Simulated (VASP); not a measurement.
# SiGe3 (P-6m2) in VASP: a series of runs

Runs on SiGe3. Level: PBE. Tasks: single point, relaxation of cell and atoms.

All numbers are computed with VASP 6.6.1; they aren't measurements. Logs are shortened: lines on timing, memory, paths and dates and some standing lists are left out, and cuts for length are marked.

### 1 The cell of the first run

Symmetry: P-6m2, No. 187, hexagonal system. The conventional cell has a = 2.987 Å, b = 2.987 Å, c = 9.454 Å, α = 90.00°, β = 90.00°, γ = 120.00°. Within 3.9 Å of Si (site symmetry -6m2) lie 6 Ge at 2.93 Å and 6 Si at 2.99 Å. Within 3.9 Å of Ge (site symmetry 3m) lie 9 Ge at 2.93 to 2.99 Å and 3 Si at 2.93 Å. Ge (site symmetry -6m2) has 12 Ge at 2.93 to 2.99 Å within 3.9 Å.

### 2 Single point, PBE

Contents of INCAR:

```
PREC = Accurate ; ENCUT = 520
EDIFF = 1E-6 ; ISMEAR = 0
SIGMA = 0.1 ; LREAL = F
LASPH = T ; NELM = 60
ALGO = Normal ; ISIF = 2
LWAVE = F ; LCHARG = T
GGA = PE ; LELF = T
LVHAR = T ; NBANDS = 31
```

Contents of KPOINTS:

```
regular mesh
0
Gamma
  6 6 2
```

Contents of POSCAR:

```
SiGe3
1.0
    2.9870182400      0.0000000000      0.0000000000
   -1.4935091200      2.5868336800      0.0000000000
    0.0000000000      0.0000000000      9.4538518400
Si Ge
1 3
Direct
    0.6666666700      0.3333333300      0.5000000000
    0.3333333300      0.6666666700      0.7500000000
    0.3333333300      0.6666666700      0.2500000000
    0.6666666700      0.3333333300      0.0000000000
```

Potentials or basis: VASP PAW PBE potentials, release 64 (Si, Ge_d).

Command:

```console
$ cat potpaw_PBE.64/Si/POTCAR potpaw_PBE.64/Ge_d/POTCAR > POTCAR
$ mpirun -np 1 vasp_std > vasp.out
```

OUTCAR:

```text
PREC = Accurate
   ENCUT = 520
   EDIFF = 1E-6
   ISMEAR = 0
   LREAL = F
   LASPH = T
   NELM = 60
   ISIF = 2
   GGA = PE

 ion  position               nearest neighbor table
   1  0.667  0.333  0.500-   2 2.93   3 2.93   2 2.93   3 2.93   2 2.93   3 2.93
   2  0.333  0.667  0.750-   1 2.93   1 2.93   1 2.93
   3  0.333  0.667  0.250-   1 2.93   1 2.93   1 2.93
   4  0.667  0.333  0.000-

  LATTYP: Found a hexagonal cell.
 ALAT       =     2.9870182400
 C/A-ratio  =     3.1649796153

  Lattice vectors:

 A1 = (   2.9870182400,   0.0000000000,   0.0000000000)
 A2 = (  -1.4935091200,   2.5868336800,   0.0000000000)
 A3 = (   0.0000000000,   0.0000000000,   9.4538518400)

Analysis of symmetry for initial positions (statically):
=====================================================================
 Subroutine PRICEL returns:
 Original cell was already a primitive cell.

 Routine SETGRP: Setting up the symmetry group for a
 hexagonal supercell.

 Subroutine GETGRP returns: Found 12 space group operations
 (whereof 12 operations were pure point group operations)
 out of a pool of 24 trial point group operations.

The static configuration has the point symmetry D_3h.

Analysis of symmetry for dynamics (positions and initial velocities):
=====================================================================
 Subroutine PRICEL returns:
 Original cell was already a primitive cell.

 Routine SETGRP: Setting up the symmetry group for a
 hexagonal supercell.

 Subroutine GETGRP returns: Found 12 space group operations
 (whereof 12 operations were pure point group operations)
 out of a pool of 24 trial point group operations.

The dynamic configuration has the point symmetry D_3h.

 Subroutine INISYM returns: Found 12 space group operations
 (whereof 12 operations are pure point group operations),
 and found     1 'primitive' translations

----------------------------------------------------------------------------------------

                                     Primitive cell

  volume of cell :      73.0492

  direct lattice vectors                    reciprocal lattice vectors
     2.987018240  0.000000000  0.000000000     0.334782020  0.193286489  0.000000000
    -1.493509120  2.586833680  0.000000000     0.000000000  0.386572978  0.000000000
     0.000000000  0.000000000  9.453851840     0.000000000  0.000000000  0.105776991

  length of vectors
     2.987018240  2.987018242  9.453851840     0.386572979  0.386572978  0.105776991

  position of ions in fractional coordinates (direct lattice)
     0.666666670  0.333333330  0.500000000
     0.333333330  0.666666670  0.750000000
     0.333333330  0.666666670  0.250000000
     0.666666670  0.333333330  0.000000000

  ion indices of the primitive-cell ions
   primitive index   ion index
                 1           1
                 2           2
                 3           3
                 4           4

----------------------------------------------------------------------------------------

 KPOINTS: regular mesh

Automatic generation of k-mesh.
 Grid dimensions read from file:
 generate k-points for:    6    6    2

 Generating k-lattice:

  Cartesian coordinates                     Fractional coordinates (reciprocal lattice)
     0.055797003  0.032214415  0.000000000     0.166666667  0.000000000  0.000000000
     0.000000000  0.064428830  0.000000000     0.000000000  0.166666667  0.000000000
     0.000000000  0.000000000  0.052888495     0.000000000  0.000000000  0.500000000

  Length of vectors
     0.064428830  0.064428830  0.052888495

  Shift w.r.t. Gamma in fractional coordinates (k-lattice)
     0.000000000  0.000000000  0.000000000

 Subroutine IBZKPT returns following result:
 ===========================================

 Found     14 irreducible k-points:

 Following reciprocal coordinates:
            Coordinates               Weight
  0.000000  0.000000  0.000000      1.000000
  0.166667 -0.000000  0.000000      6.000000
  0.333333  0.000000  0.000000      6.000000
  0.500000  0.000000  0.000000      3.000000
  0.166667  0.166667  0.000000      6.000000
  0.333333  0.166667  0.000000     12.000000
  0.333333  0.333333  0.000000      2.000000
  0.000000  0.000000  0.500000      1.000000
  0.166667 -0.000000  0.500000      6.000000
  0.333333  0.000000  0.500000      6.000000
  0.500000  0.000000  0.500000      3.000000
  0.166667  0.166667  0.500000      6.000000
  0.333333  0.166667  0.500000     12.000000
  0.333333  0.333333  0.500000      2.000000
   k-points           NKPTS =     14   k-points in BZ     NKDIM =     14   number of bands    NBANDS=     31
   number of dos      NEDOS =    301   number of ions     NIONS =      4
   total plane-waves  NPLWV =  40320
   dimension x,y,z NGX =    24 NGY =   24 NGZ =   70
   dimension x,y,z NGXF=    48 NGYF=   48 NGZF=  140
   ions per type =               1   3
   NGX,Y,Z   is equivalent  to a cutoff of  13.36, 13.36, 12.31 a.u.
[... 114 lines left out ...]

 k-point     5 :       0.1667    0.1667    0.0000
  band No.  band energies     occupation
      1     -17.6214      2.00000
      2     -17.6072      2.00000
      3     -17.6061      2.00000
      4     -17.5862      2.00000
      5     -17.5742      2.00000
      6     -17.5708      2.00000
[... 23 lines left out ...]
     30      12.8582      0.00000
     31      13.1084      0.00000

 k-point     6 :       0.3333    0.1667    0.0000
  band No.  band energies     occupation
      1     -17.6283      2.00000
      2     -17.6180      2.00000
      3     -17.5965      2.00000
      4     -17.5947      2.00000
      5     -17.5793      2.00000
      6     -17.5729      2.00000
[... 23 lines left out ...]
     30      12.6378      0.00000
     31      12.7833      0.00000

 k-point     7 :       0.3333    0.3333    0.0000
  band No.  band energies     occupation
      1     -17.6186      2.00000
      2     -17.6021      2.00000
      3     -17.5959      2.00000
      4     -17.5808      2.00000
      5     -17.5714      2.00000
      6     -17.5479      2.00000
[... 23 lines left out ...]
     30      12.1261      0.00000
     31      13.6460      0.00000

 k-point     8 :       0.0000    0.0000    0.5000
  band No.  band energies     occupation
      1     -17.6140      2.00000
      2     -17.6140      2.00000
      3     -17.6095      2.00000
      4     -17.5895      2.00000
      5     -17.5895      2.00000
      6     -17.5760      2.00000
[... 23 lines left out ...]
     30      15.6221      0.00000
     31      15.6222      0.00000

 k-point     9 :       0.1667   -0.0000    0.5000
  band No.  band energies     occupation
      1     -17.6245      2.00000
      2     -17.6005      2.00000
      3     -17.5986      2.00000
      4     -17.5924      2.00000
      5     -17.5798      2.00000
      6     -17.5779      2.00000
[... 23 lines left out ...]
     30      14.8071      0.00000
     31      15.0109      0.00000

 k-point    10 :       0.3333    0.0000    0.5000
  band No.  band energies     occupation
      1     -17.6447      2.00000
      2     -17.6154      2.00000
      3     -17.5998      2.00000
      4     -17.5940      2.00000
      5     -17.5831      2.00000
      6     -17.5808      2.00000
[... 23 lines left out ...]
     30      13.4430      0.00000
     31      13.5455      0.00000

 k-point    11 :       0.5000    0.0000    0.5000
  band No.  band energies     occupation
      1     -17.6545      2.00000
      2     -17.6237      2.00000
      3     -17.6068      2.00000
      4     -17.6036      2.00000
      5     -17.5880      2.00000
      6     -17.5876      2.00000
[... 23 lines left out ...]
     30      12.9131      0.00000
     31      12.9652      0.00000

 k-point    12 :       0.1667    0.1667    0.5000
  band No.  band energies     occupation
      1     -17.6214      2.00000
      2     -17.6072      2.00000
      3     -17.6062      2.00000
      4     -17.5863      2.00000
      5     -17.5743      2.00000
      6     -17.5708      2.00000
[... 23 lines left out ...]
     30      14.3768      0.00000
     31      14.4822      0.00000

 k-point    13 :       0.3333    0.1667    0.5000
  band No.  band energies     occupation
      1     -17.6282      2.00000
      2     -17.6181      2.00000
      3     -17.5967      2.00000
      4     -17.5947      2.00000
      5     -17.5793      2.00000
      6     -17.5727      2.00000
[... 23 lines left out ...]
     30      12.2351      0.00000
     31      12.5134      0.00000

 k-point    14 :       0.3333    0.3333    0.5000
  band No.  band energies     occupation
      1     -17.6186      2.00000
      2     -17.6022      2.00000
      3     -17.5958      2.00000
      4     -17.5807      2.00000
      5     -17.5714      2.00000
      6     -17.5483      2.00000
[... 23 lines left out ...]
     30      11.1030      0.00000
     31      11.1792      0.00000

------------------------ aborting loop because EDIFF is reached ----------------------------------------

  FORCE on cell =-STRESS in cart. coord.  units (eV):
  Direction    XX          YY          ZZ          XY          YZ          ZX
  --------------------------------------------------------------------------------------
  -------------------------------------------------------------------------------------
  Total       -1.1288277     -1.1288277      1.2071327      0.0000000      0.0000000      0.0000000
  in kB      -24.7584283    -24.7584283     26.4758815      0.0000000      0.0000000      0.0000000
  external PRESSURE =      -7.6803250 kB  Pullay stress =       0.0000000 kB

 VOLUME and BASIS-vectors are now :
 -----------------------------------------------------------------------------
  energy-cutoff  :      520.00
  volume of cell :       73.05
      direct lattice vectors                 reciprocal lattice vectors
     2.987018240  0.000000000  0.000000000     0.334782020  0.193286489  0.000000000
    -1.493509120  2.586833680  0.000000000     0.000000000  0.386572978  0.000000000
     0.000000000  0.000000000  9.453851840     0.000000000  0.000000000  0.105776991

 POSITION                                       TOTAL-FORCE (eV/Angst)
 -----------------------------------------------------------------------------------
      1.49351      0.86228      4.72693         0.000000     -0.000000      0.000000
     -0.00000      1.72456      7.09039        -0.000000      0.000000     -0.420737
     -0.00000      1.72456      2.36346        -0.000000      0.000000      0.420737
      1.49351      0.86228      0.00000         0.000000     -0.000000      0.000000
 -----------------------------------------------------------------------------------
    total drift:                                0.000007     -0.000004      0.000000

  FREE ENERGIE OF THE ION-ELECTRON SYSTEM (eV)
  ---------------------------------------------------
  free  energy   TOTEN  =       -17.1927838904 eV

  energy  without entropy=      -17.1831112981  energy(sigma->0) =      -17.18794759
```

Run time: 38 s. Hardware: 1 thread of AMD EPYC 9R45 (Zen 5), shared host; peak memory 0.16 GiB.

Results:

```yaml
Free_energy: -17.1928 eV
Pressure: -0.8 GPa
Largest_force: 0.421 eV/Å
Band_gap_on_the_k_mesh: zero (band 23 reaches 13.74 eV, above the bottom of band 24 at 4.69 eV)
```

Forces on the atoms (eV/Å):
```
Si   0.000  0.000  0.000
Ge   0.000  0.000 -0.421
Ge   0.000  0.000  0.421
Ge   0.000  0.000  0.000
```

Caveat: the k points lie up to 0.40 Å⁻¹ apart.

### 3 Single point, PBE

This run uses another cell than the first one, of 18.08 Å³/atom, 0.990 times its volume.

Contents of INCAR:

```
SYSTEM = SiGe3
PREC = Accurate
ENCUT = 520
EDIFF = 1E-6
ISMEAR = 0
SIGMA = 0.1
LREAL = .False.
LASPH = .True.
NELM = 60
ALGO = Normal
ISIF = 2
LWAVE = .False.
LCHARG = .False.
GGA = PE
NBANDS = 31
```

Contents of KPOINTS:

```
regular mesh
0
Gamma
  6 6 2
  0 0 0
```

Contents of POSCAR:

```
SiGe3
1.0
    2.9477815144      0.0000000000      0.0000000000
   -1.4738907572      2.5528536763      0.0000000000
    0.0000000000      0.0000000000      9.6105272096
Si Ge
1 3
Direct
    0.6666666667      0.3333333333      0.5000000000
    0.3333333333      0.6666666667      0.7342852771
    0.3333333333      0.6666666667      0.2657147229
    0.6666666667      0.3333333333      0.0000000000
```

Potentials or basis: VASP PAW PBE potentials, release 64 (Si, Ge_d).

Command:

```console
$ cat potpaw_PBE.64/Si/POTCAR potpaw_PBE.64/Ge_d/POTCAR > POTCAR
$ mpirun -np 1 vasp_std > vasp.out
```

Wall time 36 s (1 thread of AMD EPYC 9R45 (Zen 5), shared host); peak memory 0.16 GiB.

It converged, with:

| Item | Value |
| --- | --- |
| Free energy | -17.2860 eV |
| Pressure | 0.0 GPa |
| Largest force | 0.012 eV/Å |
| Band gap on the k mesh | zero (band 23 reaches 13.96 eV, above the bottom of band 24 at 4.79 eV) |

Forces in eV/Å, atoms in the order of the input:
```
Si   0.000  0.000  0.000
Ge   0.000  0.000 -0.012
Ge   0.000  0.000  0.012
Ge   0.000  0.000  0.000
```

Stress tensor (GPa, compression positive):
```
 0.06  0.00  0.00
 0.00  0.06  0.00
 0.00  0.00 -0.12
```

Levels at points of the mesh, in eV from the Fermi level:
```csv
k point,band 19,band 20,band 21,band 22,band 23,band 24,band 25,band 26,band 27,band 28
"(0.00, 0.00, 0.00)",-7.64,-5.70,1.18,1.37,6.64,6.64,7.97,7.97,8.06,8.06
"(0.50, 0.00, 0.00)",-6.62,-5.13,-4.99,-2.36,-1.53,-1.01,1.12,2.53,4.15,4.26
"(0.00, 0.00, 0.50)",-9.15,-3.19,-2.70,5.46,6.64,6.72,6.72,7.54,7.54,8.43
"(0.50, 0.00, 0.50)",-6.73,-4.79,-4.05,-3.68,-2.83,1.36,2.01,2.69,3.24,3.34
```

Caveat: the k points lie up to 0.41 Å⁻¹ apart.

### 4 Relaxation of cell and atoms, PBE

Contents of INCAR:

```
SYSTEM = SiGe3
ALGO = Normal
EDIFF = 1E-6
EDIFFG = -0.04
ENCUT = 600
GGA = PE
IBRION = 2
ISIF = 3
ISMEAR = 0
LASPH = .True.
LCHARG = .False.
LREAL = .False.
LWAVE = .False.
NELM = 80
NSW = 90
PREC = Accurate
SIGMA = 0.1
```

Contents of KPOINTS:

```
k-points
0
Gamma
  6 6 2
  0 0 0
```

Contents of POSCAR:

```
SiGe3
1.0
    2.9870182400      0.0000000000      0.0000000000
   -1.4935091200      2.5868336800      0.0000000000
    0.0000000000      0.0000000000      9.4538518400
Si Ge
1 3
Direct
    0.6666666700      0.3333333300      0.5000000000
    0.3333333300      0.6666666700      0.7500000000
    0.3333333300      0.6666666700      0.2500000000
    0.6666666700      0.3333333300      0.0000000000
```

Command:

```console
$ cat potpaw_PBE.64/Si/POTCAR potpaw_PBE.64/Ge_d/POTCAR > POTCAR
$ mpirun -np 1 vasp_std > vasp.out
```

Wall time 2.8 min (1 thread of AMD EPYC 9R45 (Zen 5), shared host); peak memory 0.18 GiB.

The run converged. Its results:

```yaml
Free_energy: -17.2860 eV
Relaxed_volume: 18.06 Å³/atom
Relaxed_cell: a = 2.946 Å, b = 2.946 Å, c = 9.614 Å, α = 90.00°, β = 90.00°, γ = 120.00°
Space_group_after_relaxing_to_0.05_Å: P-6m2 (No. 187)
Energy_gained_by_relaxing: 23.3 meV/atom
Ionic_steps: 7
Pressure_after_relaxing: 0.1 GPa
Largest_force_after_relaxing: 0.031 eV/Å
```

Forces on the atoms (eV/Å):
```
Si   0.000  0.000  0.000
Ge   0.000  0.000 -0.031
Ge   0.000  0.000  0.031
Ge   0.000  0.000  0.000
```

Stress tensor (GPa, compression positive):
```
 0.24  0.00  0.00
 0.00  0.24  0.00
 0.00  0.00 -0.18
```

Step by step:
```
step  energy change (eV)  largest force (eV/Å)  pressure (GPa)  volume (Å³)
   1              0.0000                0.4210           -0.82        73.05
   2             -0.0396                0.3724            0.44        72.05
   3             -0.0405                0.3683            0.58        71.89
   4             -0.0577                0.3248            0.25        72.32
   5             -0.0843                0.1058           -1.21        73.62
   6             -0.0929                0.0132            0.59        71.98
   7             -0.0930                0.0315            0.10        72.24
```

Final structure:
```
Si Ge
1.0
     2.94558    0.00000    0.00000
    -1.47279    2.55094    0.00000
     0.00000    0.00000    9.61391
Si Ge
1 3
Direct
  0.66667 0.33333 0.50000
  0.33333 0.66667 0.73493
  0.33333 0.66667 0.26507
  0.66667 0.33333 0.00000
```

Levels at points of the mesh, in eV from the Fermi level:
```
           k point  band 20  band 21  band 22  band 23  band 24  band 25  band 26  band 27
(0.00, 0.00, 0.00)    -5.72     1.16     1.34     6.68     6.68     7.98     7.98     8.08
(0.50, 0.00, 0.00)    -5.14    -5.01    -2.37    -1.56    -1.02     1.11     2.55     4.16
(0.00, 0.00, 0.50)    -3.20    -2.73     5.45     6.59     6.75     6.75     7.54     7.54
(0.50, 0.00, 0.50)    -4.80    -4.07    -3.69    -2.86     1.35     1.99     2.71     3.33
```

Caveat: the k points lie up to 0.41 Å⁻¹ apart in the final cell; the bands computed are all filled at some k points, so no gap is given.

### 5 Single point, PBE

Contents of INCAR:

```
SYSTEM = SiGe3
ALGO = Normal ; EDIFF = 1E-7
ENCUT = 520 ; GGA = PE
ISIF = 2 ; ISMEAR = 0
LASPH = .True. ; LCHARG = .False.
LREAL = .False. ; LWAVE = .False.
NBANDS = 31 ; NELM = 60
PREC = Accurate ; SIGMA = 0.1
```

Contents of KPOINTS:

```
k-points
0
Gamma
  18 18 6
  0 0 0
```

Contents of POSCAR:

```
SiGe3
1.0
    2.9554158477      0.0000000000      0.0000000000
   -1.4777079239      2.5594652029      0.0000000000
    0.0000000000      0.0000000000      9.6418008712
Si Ge
1 3
Direct
    0.6666666667      0.3333333333      0.5000000000
    0.3333333333      0.6666666667      0.7366668962
    0.3333333333      0.6666666667      0.2633331038
    0.6666666667      0.3333333333      0.0000000000
```

Command:

```console
$ cat potpaw_PBE.64/Si/POTCAR potpaw_PBE.64/Ge_d/POTCAR > POTCAR
$ mpirun -np 1 vasp_std > vasp.out
```

Wall time 5 min (1 thread of AMD EPYC 9R45 (Zen 5), shared host); peak memory 0.34 GiB.

The run converged. Its results:

* Free energy: -17.3097 eV
* Pressure: 0.0 GPa
* Band gap on the k mesh: zero (band 23 reaches 13.88 eV, above the bottom of band 24 at 4.74 eV)

Forces on the atoms (eV/Å):
```
Si   0.000  0.000  0.000
Ge   0.000  0.000 -0.002
Ge   0.000  0.000  0.002
Ge   0.000  0.000  0.000
```

Levels at points of the mesh, in eV from the Fermi level:
| k point | band 20 | band 21 | band 22 | band 23 | band 24 | band 25 | band 26 | band 27 |
| --- | --- | --- | --- | --- | --- | --- | --- | --- |
| (0.00, 0.00, 0.00) | -5.62 | 1.22 | 1.35 | 6.64 | 6.64 | 7.95 | 7.95 | 8.06 |
| (0.50, 0.00, 0.00) | -5.03 | -4.90 | -2.34 | -1.51 | -0.96 | 1.16 | 2.58 | 4.19 |
| (0.00, 0.00, 0.50) | -3.12 | -2.68 | 5.51 | 6.50 | 6.71 | 6.71 | 7.53 | 7.53 |
| (0.50, 0.00, 0.50) | -4.67 | -4.06 | -3.54 | -2.84 | 1.40 | 2.00 | 2.74 | 3.23 |

### 6 Overview

```tsv
task	cell	k mesh	cutoff (eV)	gap on the mesh (eV)	pressure (GPa)	largest force (eV/Å)
single point	a = 2.987, b = 2.987, c = 9.454 Å, angles 90.0, 90.0, 120.0°, 4 atoms	6 × 6 × 2	520	none	-0.8	0.42
single point	a = 2.948, b = 2.948, c = 9.611 Å, angles 90.0, 90.0, 120.0°, 4 atoms	6 × 6 × 2	520	none	0.0	0.01
relaxation of cell and atoms	relaxed from a = 2.987, b = 2.987, c = 9.454 Å, angles 90.0, 90.0, 120.0°, 4 atoms	6 × 6 × 2	600	-	0.1	0.03
single point	a = 2.955, b = 2.955, c = 9.642 Å, angles 90.0, 90.0, 120.0°, 4 atoms	18 × 18 × 6	520	none	0.0	-
```

Alike in all rows: level PBE; potentials or basis VASP PAW PBE potentials, release 64 (Si, Ge_d); no spin polarisation; smearing gaussian 0.1 eV.

Caveats: some runs use coarse meshes; the bands computed are all filled at some k points, so no gap is given (some runs).

Absolute energies hang on the potentials; compare differences alone.

A closer look at the VASP input:

There is a warning in the output of one of the VASP runs behind these results (SiGe3, PBE, 6×6×2 mesh):

```
Your highest band is occupied at some k-points! Unless you are
performing a calculation for an insulator or semiconductor, without
unoccupied bands, you have included TOO FEW BANDS!! Please increase
the parameter NBANDS in file INCAR to ensure that the highest band
is unoccupied at all k-points. It is always recommended to include
a few unoccupied bands to accelerate the convergence of
molecular-dynamics runs (even for insulators or semiconductors),
since the presence of unoccupied bands improves wavefunction
prediction and helps to suppress 'band-crossings'.
```

With 27 bands the highest one wasn't always empty. A run without an empty band can't tell whether further states should be occupied, and if they should, its results are off.

The run was repeated with this line in the INCAR, all else as before:

```
NBANDS = 38
```

The warning no longer appears.

|  | first run | second run |
| --- | --- | --- |
| energy per atom, σ → 0 (eV) | -4.3207 | -4.3207 |
| relaxed volume per atom (Å³) | 18.06 | 18.13 |
| relaxed length of the first cell vector (Å) | 2.946 | 2.954 |
| relaxed length of the third cell vector (Å) | 9.614 | 9.599 |

Here the values hardly move, which could only be known by checking.

Both runs used VASP 6.6.1, the later one in a build with local bug fixes. The second took 106 s on one core of an Intel Xeon 6975P-C, on a shared host.
